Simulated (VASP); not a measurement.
Wanted: the native input for a VASP 6.6.1 run.

```yaml
Task: single point
Functional: PBE
Potentials_or_basis: VASP PAW PBE potentials, release 64 (Mg_sv, Cd_sv_GW, O)
Cutoff: 600 eV
k_mesh: 6 × 6 × 4
Occupations: gaussian, width 0.1 eV
Spin: no spin polarisation
Dipole_correction: no
Further_INCAR_settings: ALGO = Normal; EDIFF = 1e-06; NBANDS = 45
```

The structure of MgCdO lies in POSCAR:

```
MgCdO
1.0
    3.6122716100      0.0000000000      0.0000000000
    0.0000000000      3.6122716100      0.0000000000
    0.0000000000      0.0000000000      6.2113693400
Mg Cd O
2 2 2
Direct
    0.0000000000      0.5000000000      0.6277660100
    0.5000000000      0.0000000000      0.3722339900
    0.0000000000      0.5000000000      0.1668660000
    0.5000000000      0.0000000000      0.8331340000
    0.0000000000      0.0000000000      0.0000000000
    0.5000000000      0.5000000000      0.0000000000
```

One way to write it, as run:

INCAR

```
SYSTEM = MgCdO
PREC = Accurate
ENCUT = 600
EDIFF = 1E-6
ISMEAR = 0
SIGMA = 0.1
LREAL = .False.
LASPH = .True.
NELM = 120
ALGO = Normal
ISIF = 2
LWAVE = .False.
LCHARG = .True.
GGA = PE
LELF = .True.
LVHAR = .True.
NBANDS = 45
GGA_COMPAT = .False.
```

KPOINTS

```
Automatic mesh
0
Gamma
  6 6 4
  0 0 0
```

Potentials or basis: VASP PAW PBE potentials, release 64 (Mg_sv, Cd_sv_GW, O).

The run is started by

```bash
$ cat potpaw_PBE.64/Mg_sv/POTCAR potpaw_PBE.64/Cd_sv_GW/POTCAR potpaw_PBE.64/O/POTCAR > POTCAR
$ mpirun -np 1 vasp_std > vasp.out
```

It gave:

```yaml
Pressure: 32.4 GPa
Largest_force: 3.256 eV/Å
Band_gap_on_the_k_mesh: zero (band 36 reaches 6.60 eV, above the bottom of band 37 at 5.77 eV)
```

Caveat: the cutoff is under 1.25 times the usual one of these potentials, so pressure, stress and relaxed cells hold a basis-set (Pulay) error; forces of over 1 eV/Å act on the atoms, so gaps and moduli don't describe the material at rest.

Run time: 2.7 min on 1 thread of Intel(R) Xeon(R) Platinum 8375C CPU @ 2.90GHz (Ice Lake), with other jobs on the host, peak memory 0.28 GiB.

Follow-up:

A setting needs another look in the VASP run above. ENCUT = 600 eV leaves little margin over the default cutoff (ENMAX) of the Mg_sv potential. An incomplete basis shows most in the stress, where it acts as a false pressure (Pulay stress), and so also in a relaxed cell. The usual choice for stresses is about 1.3 times the largest ENMAX.

The run was repeated with this line in the INCAR, and nothing else changed:

```
ENCUT = 650
```

|  | first run | second run |
| --- | --- | --- |
| pressure (GPa) | 32.38 | 32.54 |
| largest force on an atom (eV/Å) | 3.256 | 3.253 |

Here the values hardly move, which could only be known by checking.

Both runs used VASP 6.6.1, the later one in a build with local bug fixes that don't change this comparison. The second took 190 s on one core of an Intel Xeon Platinum 8375C, on a shared host.
